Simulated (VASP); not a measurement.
Runs of VASP 6.6.1 on Be3Ga. The structure is that of space group Pm-3m (No. 221), or close to it. The cells are those of the table. 

| task | cell | k mesh | cutoff (eV) | gap on the mesh (eV) | pressure (GPa) | relaxed volume (Å³/atom) |
| --- | --- | --- | --- | --- | --- | --- |
| relaxation of cell and atoms | relaxed from a = 3.483 Å, 4 atoms | 14 × 14 × 14 | 600 | - | 0.0 | (a) |
| single point | a = 3.483 Å, 4 atoms | 6 × 6 × 6 | 520 | none | 0.1 | - |
| single point | a = 3.390, b = 3.390, c = 3.355 Å, 4 atoms | 6 × 6 × 6 | 520 | none | 11.4 | - |
| relaxation of cell and atoms | relaxed from a = 3.390, b = 3.390, c = 3.355 Å, 4 atoms | 6 × 6 × 6 | 600 | - | 0.2 | 10.56 |
| single point | a = 3.475 Å, 4 atoms | 14 × 14 × 14 | 520 | none | 0.1 | - |

Alike in all rows: level PBE; potentials or basis VASP PAW PBE potentials, release 64 (Be, Ga_d); no spin polarisation; smearing gaussian 0.1 eV.

**Question.** Fill in the values left out.

**Answer.** (a) 10.50.

Caveats: the bands computed are all filled at some k points, so no gap is given (some runs).

A k mesh can miss the band edges, and the runs leave out spin-orbit coupling on Ga.

A gap of «none» marks levels without a gap at the run's occupations.

Wall time of the runs with 4 atoms in the input: PBE single point (3 runs), 6.5 to 34 s each; PBE cell relaxation (2 runs), 36 s to 2 min each. They ran on one MPI rank of Intel Xeon 6975P-C (Granite Rapids) or Intel Xeon Platinum 8259CL (Skylake/Cascade Lake). This isn't a like-for-like benchmark. The hosts were shared with other jobs, which can slow a run.

Checking the settings:

The output of one of the VASP runs behind these results (Be3Ga, PBE, 6×6×6 mesh) holds a warning:

```
Your highest band is occupied at some k-points! Unless you are
performing a calculation for an insulator or semiconductor, without
unoccupied bands, you have included TOO FEW BANDS!! Please increase
the parameter NBANDS in file INCAR to ensure that the highest band
is unoccupied at all k-points. It is always recommended to include
a few unoccupied bands to accelerate the convergence of
molecular-dynamics runs (even for insulators or semiconductors),
since the presence of unoccupied bands improves wavefunction
prediction and helps to suppress 'band-crossings'.
```

With 13 bands the highest one wasn't always empty. A run without an empty band can't tell whether further states should be occupied, and if they should, its results are off.

So the calculation was run again with this line in the INCAR, and nothing else changed:

```
NBANDS = 19
```

The warning no longer appears.

|  | first run | second run |
| --- | --- | --- |
| relaxed volume per atom (Å³) | 10.56 | 10.60 |
| relaxed length of the first cell vector (Å) | 3.483 | 3.492 |

Here the values hardly move, which could only be known by checking.

Both runs used VASP 6.6.1, the later one in a build with local bug fixes. The second took 33 s on one core of an Intel Xeon 6975P-C, on a shared host.

Launch command of the runs:

```sh
cat potpaw_PBE.64/Be/POTCAR potpaw_PBE.64/Ga_d/POTCAR > POTCAR
mpirun -np 1 vasp_std > vasp.out
```
